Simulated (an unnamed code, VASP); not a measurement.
# CsPbBr3 in two plane-wave programs, part 2 of 2

Aim: how closely do two programs agree when they are given the same cell, functional and k mesh? The cell is taken from a series of runs on this material, whose earlier steps may have relaxed, scaled, displaced or heated it; both programs get it as it stands.

VASP 6.6.1 and the unnamed code.

So far: Starting point; the unnamed code: G0W0 gap, PBEsol.

**3. VASP: G0W0 gap, PBEsol**

Level of this step: G0W0 on PBEsol; plane waves and PAW (Cs_sv_GW, Pb_d_GW, Br_GW) (VASP).

The same cell, functional and mesh now go to VASP, with its own data sets.

Lines of VASP's logs that name or quote its potential files are left out.

The run reads the wave functions of an earlier VASP run, which isn't shown here.

INCAR reads:

```
SYSTEM = CsPbBr3
PREC = Accurate
ENCUT = 300
ISMEAR = 0
SIGMA = 0.01
LREAL = .FALSE.
GGA = PS
NBANDS = 482
ALGO = EVGW0
NELMGW = 1
ENCUTGW = 100
NOMEGA = 64
PRECFOCK = Fast
NBANDSGW = 31
LWAVE = .FALSE.
LCHARG = .FALSE.
```

POSCAR reads:

```
CsPbBr3
1.0
    5.8700000000      0.0000000000      0.0000000000
    0.0000000000      5.8700000000      0.0000000000
    0.0000000000      0.0000000000      5.8700000000
Cs Pb Br
1 1 3
Direct
    0.0000000000      0.0000000000      0.0000000000
    0.5000000000      0.5000000000      0.5000000000
    0.0000000000      0.5000000000      0.5000000000
    0.5000000000      0.0000000000      0.5000000000
    0.5000000000      0.5000000000      0.0000000000
```

KPOINTS reads:

```
Automatic mesh
0
Gamma
2 2 2
0 0 0
```

Potentials, in the order of the species: Cs_sv_GW, Pb_d_GW and Br_GW (PBE family, release 64).

Started as:

```sh
> export OMP_NUM_THREADS=3
> mpirun -np 1 vasp_std
```

Numbers of over 12 decimals in the logs are rounded to 6 here.

The log of the run:

```text
[banner, memory and clock lines left out]
running    1 mpi-ranks, on    1 nodes
 distrk:  each k-point on    1 cores,    1 groups
 distr:  one band on    1 cores,    1 groups
 Offloading initialized ...    1 GPUs detected
 POSCAR found type information on POSCAR CsPbBr
 POSCAR found :  3 types and       5 ions
|                                                                             |
|               ----> ADVICE to this user running VASP <----                  |
|                                                                             |
|     You enforced a specific xc type in the INCAR file but a different       |
|     [... a line on the potential file left out ...]
|     I HOPE YOU KNOW WHAT YOU ARE DOING!                                     |
|                                                                             |

|                                                                             |
|           W    W    AA    RRRRR   N    N  II  N    N   GGGG   !!!           |
|           W    W   A  A   R    R  NN   N  II  NN   N  G    G  !!!           |
|           W    W  A    A  R    R  N N  N  II  N N  N  G       !!!           |
|           W WW W  AAAAAA  RRRRR   N  N N  II  N  N N  G  GGG   !            |
|           WW  WW  A    A  R   R   N   NN  II  N   NN  G    G                |
|           W    W  A    A  R    R  N    N  II  N    N   GGGG   !!!           |
|                                                                             |
|     The default for ENCUTGWSOFT is different in this version of VASP.       |
|     please manually set ENCUTGWSOFT =100 in the INCAR file.                 |
|                                                                             |

 LDA part: xc-table for (Slater+PW92), standard interpolation
 found WAVECAR, reading the header
 POSCAR, INCAR and KPOINTS ok, starting setup
 FFT: planning ... GRIDC
 FFT: planning ... GRID_SOFT
 FFT: planning ... GRID
 reading WAVECAR
 the WAVECAR file was read successfully
 initial charge from wavefunction

 The Fermi energy was updated, please check that it is located mid-gap
 values below the HOMO (VB) or above the LUMO (CB) will cause erroneous energies
 E-fermi :   1.6652

 calculate exact exchange contribution
 the WAVEDER file was read successfully
|                                                                             |
|           W    W    AA    RRRRR   N    N  II  N    N   GGGG   !!!           |
|           W    W   A  A   R    R  NN   N  II  NN   N  G    G  !!!           |
|           W    W  A    A  R    R  N N  N  II  N N  N  G       !!!           |
|           W WW W  AAAAAA  RRRRR   N  N N  II  N  N N  G  GGG   !            |
|           WW  WW  A    A  R   R   N   NN  II  N   NN  G    G                |
|           W    W  A    A  R    R  N    N  II  N    N   GGGG   !!!           |
|                                                                             |
|     Automatic setting of frequency mesh for GW failed. Frequency mesh       |
|     properly not suitable for determining QP energies. Consider             |
|     increasing number of kpoints.                                           |
|                                                                             |

energies w=
    0.000    0.000    1.475    0.000    2.947    0.000    4.412    0.000
    5.869    0.000    7.315    0.000    8.747    0.000   10.164    0.000
   11.564    0.000   12.947    0.000   14.312    0.000   15.659    0.000
   16.988    0.000   18.299    0.000   19.594    0.000   20.874    0.000
   22.141    0.000   23.395    0.000   24.638    0.000   25.873    0.000
   27.102    0.000   28.326    0.000   29.549    0.000   30.772    0.000
   31.998    0.000   33.230    0.000   34.471    0.000   35.724    0.000
   36.991    0.000   38.278    0.000   39.586    0.000   40.921    0.000
   42.286    0.000   43.687    0.000   45.129    0.000   46.616    0.000
   48.157    0.000   49.757    0.000   51.425    0.000   53.171    0.000
   55.003    0.000   56.934    0.000   58.977    0.000   61.149    0.000
   63.466    0.000   65.950    0.000   68.627    0.000   71.525    0.000
   74.681    0.000   78.137    0.000   81.947    0.000   86.173    0.000
   90.897    0.000   96.219    0.000  102.270    0.000  109.216    0.000
  117.279    0.000  126.758    0.000  138.066    0.000  151.789    0.000
  168.790    0.000  190.392    0.000  218.729    0.000  257.487    0.000
 responsefunction array rank=     480
 LDA part: xc-table for (Slater+PW92), standard interpolation

 allocating  64 responsefunctions rank=   480
 shmem allocating  64 responsefunctions rank=   480
 response function shared by NCSHMEM nodes    1
 Doing            64  frequencies on each core in blocks of            64
NQ=   1    0.0000    0.0000    0.0000,
|.........|.........|.........|.........|.........|.........|.........|.........
 performed        288000 updates of chi_q(r,r)
 total number of BLAS operations        490.41 Gflops
NQ=   2    0.5000    0.0000    0.0000,
|.........|.........|.........|.........|.........|.........|.........|.........
 performed        695000 updates of chi_q(r,r)
 total number of BLAS operations       1199.18 Gflops
NQ=   3    0.5000    0.5000    0.0000,
|.........|.........|.........|.........|.........|.........|.........|.........
 performed       1102000 updates of chi_q(r,r)
 total number of BLAS operations       1914.05 Gflops
NQ=   4    0.5000    0.5000    0.5000,
|.........|.........|.........|.........|.........|.........|.........|.........
 performed       1390000 updates of chi_q(r,r)
 total number of BLAS operations       2445.71 Gflops
 resolving degeneracies of screened two electron integrals

 calculate QP shifts <psi_nk| G(iteration)W_0 |psi_nk>: iteration 1
 entering main loop
```

From OUTCAR (step 3):

```text
ion  position               nearest neighbor table
   1  0.000  0.000  0.000-
   2  0.500  0.500  0.500-   3 2.94   4 2.94   5 2.94   5 2.94   4 2.94   3 2.94
   3  0.000  0.500  0.500-   2 2.94   2 2.94
   4  0.500  0.000  0.500-   2 2.94   2 2.94
   5  0.500  0.500  0.000-   2 2.94   2 2.94

  LATTYP: Found a simple cubic cell.
 ALAT       =     5.8700000000

 Subroutine GETGRP returns: Found 48 space group operations
 (whereof 48 operations were pure point group operations)

The static configuration has the point symmetry O_h .

 Found      4 irreducible k-points:

   k-points           NKPTS =      4   k-points in BZ     NKDIM =      8   number of bands    NBANDS=    482

   dimension x,y,z NGX =    36 NGY =   36 NGZ =   36
   dimension x,y,z NGXF=    72 NGYF=   72 NGZF=   72

   ENCUT  =  300.0 eV  22.05 Ry    4.70 a.u.   8.29  8.29  8.29*2*pi/ulx,y,z

   NELECT =      46.0000    total number of electrons

  energy-cutoff  :      300.00
  volume of cell :      202.26
      direct lattice vectors                 reciprocal lattice vectors
     5.870000000  0.000000000  0.000000000     0.170357751  0.000000000  0.000000000
     0.000000000  5.870000000  0.000000000     0.000000000  0.170357751  0.000000000
     0.000000000  0.000000000  5.870000000     0.000000000  0.000000000  0.170357751

 k-points in reciprocal lattice and weights: Automatic mesh
   0.00000000  0.00000000  0.00000000       0.125
   0.50000000  0.00000000  0.00000000       0.375
   0.50000000  0.50000000  0.00000000       0.375
   0.50000000  0.50000000  0.50000000       0.125

 E-fermi :   1.6652

 QP shifts <psi_nk| G(iteration)W_0 |psi_nk>: iteration 1
 for sc-GW calculations column KS-energies equals QP-energies in previous step
 and V_xc(KS)=  KS-energies - (<T + V_ion + V_H > + <T+V_H+V_ion>^1  + <V_x>^1)
 k-point   1 :       0.0000    0.0000    0.0000
  band No.  KS-energies  QP-energies   sigma(KS)   V_xc(KS)     V^pw_x(r,r')   Z            occupation Imag(sigma)
    ...
     20      -1.1242      -2.4981     -13.9561     -12.2177     -16.1855       0.7903       2.0000       0.6241
     21      -1.0029      -2.2955     -14.1452     -12.5102     -16.3145       0.7905       2.0000       0.6058
     22      -1.0029      -2.2955     -14.1452     -12.5102     -16.3145       0.7905       2.0000       0.6058
     23      -1.0029      -2.2955     -14.1452     -12.5102     -16.3145       0.7905       2.0000       0.6058
     24       3.8862       4.4046      -5.7272      -6.3380      -2.5652       0.8487       0.0000      -0.4670
     25       5.0324       5.6418      -5.7149      -6.4340      -2.6098       0.8475       0.0000      -0.4752
     26       5.0324       5.6418      -5.7149      -6.4340      -2.6098       0.8475       0.0000      -0.4752
     27       5.7568       6.4592      -6.5016      -7.3367      -3.2269       0.8411       0.0000      -0.4954
    ...

 k-point   2 :       0.5000    0.0000    0.0000
  band No.  KS-energies  QP-energies   sigma(KS)   V_xc(KS)     V^pw_x(r,r')   Z            occupation Imag(sigma)
    ...
     20      -1.2600      -2.6423     -13.6350     -11.8911     -15.8288       0.7926       2.0000       0.6239
     21      -1.1144      -2.4476     -13.9542     -12.2691     -16.1423       0.7912       2.0000       0.6153
     22      -1.1144      -2.4476     -13.9542     -12.2691     -16.1423       0.7912       2.0000       0.6153
     23      -0.4205      -1.7309     -14.6095     -12.9668     -16.3021       0.7977       2.0000       0.5209
     24       3.4037       3.8867      -9.7812     -10.3690      -6.5273       0.8216       0.0000      -0.5077
     25       5.3777       6.0479      -6.4456      -7.2416      -3.2427       0.8420       0.0000      -0.4944
     26       5.9381       6.4765      -5.9622      -6.6005      -2.7093       0.8435       0.0000      -0.5111
     27       6.0832       6.8688      -6.4791      -7.4116      -3.3069       0.8425       0.0000      -0.5024
    ...

 k-point   3 :       0.5000    0.5000    0.0000
  band No.  KS-energies  QP-energies   sigma(KS)   V_xc(KS)     V^pw_x(r,r')   Z            occupation Imag(sigma)
    ...
     20      -1.3564      -2.7815     -13.6386     -11.8394     -15.8627       0.7921       2.0000       0.6338
     21      -1.2339      -2.6117     -14.5724     -12.8350     -16.7337       0.7930       2.0000       0.6024
     22      -0.6339      -1.9233     -14.3360     -12.7006     -16.4828       0.7885       2.0000       0.5887
     23       0.2951      -0.9619     -14.6335     -13.0708     -15.9956       0.8044       2.0000       0.4640
     24       2.9079       3.3625      -9.4384      -9.9905      -6.2590       0.8235       0.0000      -0.4807
     25       2.9079       3.3625      -9.4384      -9.9905      -6.2590       0.8235       0.0000      -0.4807
     26       5.7580       6.4412      -9.8307     -10.6629      -6.4080       0.8209       0.0000      -0.5893
     27       6.1074       7.0278      -6.5540      -7.6482      -3.2351       0.8411       0.0000      -0.5128
    ...

 k-point   4 :       0.5000    0.5000    0.5000
  band No.  KS-energies  QP-energies   sigma(KS)   V_xc(KS)     V^pw_x(r,r')   Z            occupation Imag(sigma)
    ...
     20      -0.6215      -1.9105     -14.3649     -12.7300     -16.5151       0.7884       2.0000       0.5888
     21      -0.6215      -1.9105     -14.3649     -12.7300     -16.5151       0.7884       2.0000       0.5888
     22      -0.6215      -1.9105     -14.3649     -12.7300     -16.5151       0.7884       2.0000       0.5888
     23       0.9904      -0.2096     -14.7435     -13.2536     -15.8429       0.8054       2.0000       0.4212
     24       2.3399       2.7748      -8.8662      -9.3925      -5.7171       0.8263       0.0000      -0.4632
     25       2.3399       2.7748      -8.8662      -9.3925      -5.7171       0.8263       0.0000      -0.4632
     26       2.3399       2.7748      -8.8662      -9.3925      -5.7171       0.8263       0.0000      -0.4632
     27       5.3939       6.0246      -5.7888      -6.5358      -2.5191       0.8443       0.0000      -0.4880
    ...
```

**4. Differences**

Known differences besides the potentials themselves: fixed occupations in the unnamed code, narrow Gaussian smearing in VASP; the data sets hold 44 valence electrons in the unnamed code (on its PAW soft_1 files) and 46 in VASP; the cutoff is 420 eV in the unnamed code and 300 eV in VASP; the unnamed code makes its cores anew for this functional, VASP keeps those of its PBE data sets; VASP leaves aspherical gradient terms in its spheres out (LASPH is not set), the unnamed code keeps them; the unnamed code integrates over frequency by contour deformation, VASP on a grid of NOMEGA points; the unnamed code's G0W0 levels solve the quasiparticle equation, VASP's are linearised. Total energies have different zeros and are not compared.

The two programs side by side:

| quantity | unnamed code | VASP | difference |
| --- | --- | --- | --- |
| G0W0 gap on the mesh (eV) | 2.30 | 2.98 | -0.69 |
| Kohn-Sham gap under it (eV) | 1.36 | 1.35 | +0.01 |

VASP's log warns that its frequency grid doesn't suit quasiparticle energies on this mesh.

**5. Outcome**

| Item | Value |
| --- | --- |
| difference in G0W0 gap on the mesh (G0W0 gap, PBEsol) | -0.69 eV |

**Reading.** The difference in G0W0 gap on the mesh is -0.69 eV (G0W0 gap, PBEsol). The data sets hold unlike numbers of valence electrons (44 in the unnamed code and 46 in VASP), so part of the differences comes from the potentials. Part of the difference in the G0W0 gap can come from VASP's linearised levels. Such differences can come from data sets, numerical settings and the points named under the comparisons, not from the functional's error against experiment.

**Correction: the frequency grid was too coarse**

Before these numbers are used, one warning in the log of VASP's run of step 3 needs an answer:

```text
 -----------------------------------------------------------------------------
|                                                                             |
|           W    W    AA    RRRRR   N    N  II  N    N   GGGG   !!!           |
|           W    W   A  A   R    R  NN   N  II  NN   N  G    G  !!!           |
|           W    W  A    A  R    R  N N  N  II  N N  N  G       !!!           |
|           W WW W  AAAAAA  RRRRR   N  N N  II  N  N N  G  GGG   !            |
|           WW  WW  A    A  R   R   N   NN  II  N   NN  G    G                |
|           W    W  A    A  R    R  N    N  II  N    N   GGGG   !!!           |
|                                                                             |
|     Automatic setting of frequency mesh for GW failed. Frequency mesh       |
|     properly not suitable for determining QP energies. Consider             |
|     increasing number of kpoints.                                           |
|                                                                             |
 -----------------------------------------------------------------------------
```

With NOMEGA = 64 and the range left to VASP, the grid reaches 257 eV, and near 10 eV its points lie 1.42 eV apart. Its first step, 1.48 eV, is too large beside a starting gap of 1.35 eV. The warning suggests more k points, but the grid itself can be refined on the same mesh. Unless CSHIFT is set, fewer frequencies also mean a wider broadening of the response, and a wide broadening shifts the quasiparticle levels.

The cure is more frequencies, with the end of the grid's dense part (OMEGAMAX) set by hand. CSHIFT is fixed as well, or the broadening would change with every grid. After a fresh ground state and empty bands, the GW step runs with these changes:

```diff
-NBANDS = 482
+NBANDS = 484
-NOMEGA = 64
+NOMEGA = 384
+MAXMEM = 1400
+OMEGAMAX = 30
+CSHIFT = 0.2
```

MAXMEM only caps each rank's memory. NBANDS is rounded up to a multiple of the ranks. Started by `mpirun -np 11 vasp_std`, it gives these band edges in OUTCAR:

```text
 k-point   4 :       0.5000    0.5000    0.5000
  band No.  KS-energies  QP-energies   sigma(KS)   V_xc(KS)     V^pw_x(r,r')   Z            occupation Imag(sigma)
    ...
     23       0.9904       0.1197     -14.4280     -13.2536     -15.8429       0.7414       2.0000       0.0434
     24       2.3400       2.4329      -9.2694      -9.3925      -5.7171       0.7552       0.0000      -0.0540
```

All runs of the test:

| run | NOMEGA | OMEGAMAX (eV) | CSHIFT (eV) | spacing near 10 eV (eV) | grid warning | gap (eV) |
| --- | --- | --- | --- | --- | --- | --- |
| first run | 64 | default | default | 1.42 | yes | 2.984 |
| the same again | 64 | default | default | 1.42 | yes | 2.985 |
| test | 192 | 30 | 0.4 | 0.30 | no | 2.351 |
| test | 192 | 30 | 0.2 | 0.30 | no | 2.311 |
| rerun | 384 | 30 | 0.2 | 0.15 | no | 2.313 |
| test | 384 | 30 | 0.1 | 0.15 | no | 2.311 |

Doubling the grid from 192 to 384 points moves the gap by 2 meV, and the warning is gone. Halving the broadening from 0.4 to 0.2 eV moves it by 40 meV, and halving it again by 2 meV. The rerun is thus converged in the frequency integration to about 0.02 eV. The first run was on 1 × NVIDIA H100 80GB HBM3 (shared with other runs) with 1 MPI rank × 3 threads of AMD EPYC 7R13 (Zen 3), shared host. The new runs used another build of VASP 6.6.1, on 11 MPI ranks of AMD EPYC (Zen 4) in a virtual machine, shared host.

The quasiparticle gap on this mesh is 2.31 eV, not 2.98 eV: the first grid put it 0.67 eV (29 %) too high. The GW correction to the starting gap is +0.96 eV in place of +1.63 eV. Any other number that rests on VASP's first quasiparticle levels is still that of the coarse grid. The reruns keep the bands, response cutoff and k mesh of the first, so they say nothing about convergence in those.

Beside the unnamed code, whose run is unchanged:

| quantity (eV) | unnamed code | VASP, first | VASP, rerun | difference, first | difference, rerun |
| --- | --- | --- | --- | --- | --- |
| G0W0 gap | 2.30 | 2.98 | 2.31 | -0.69 | -0.02 |

The two programs' G0W0 gaps were 0.69 eV apart, and now are 0.02 eV apart. Most of the first difference came from VASP's frequency grid.

[Lines on the potential files, build, host, timing and source positions are cut from VASP's logs without a mark.]

[Logs are printed without paths, hosts, clocks, repeated set-up lines and the standing remarks that a program may print on its own settings, such as how far it seeks lower states.]

[Hosts, paths, dates, database ids (printed as entryN), source tags and the programs' standing remarks are cut or masked in the printed files.]
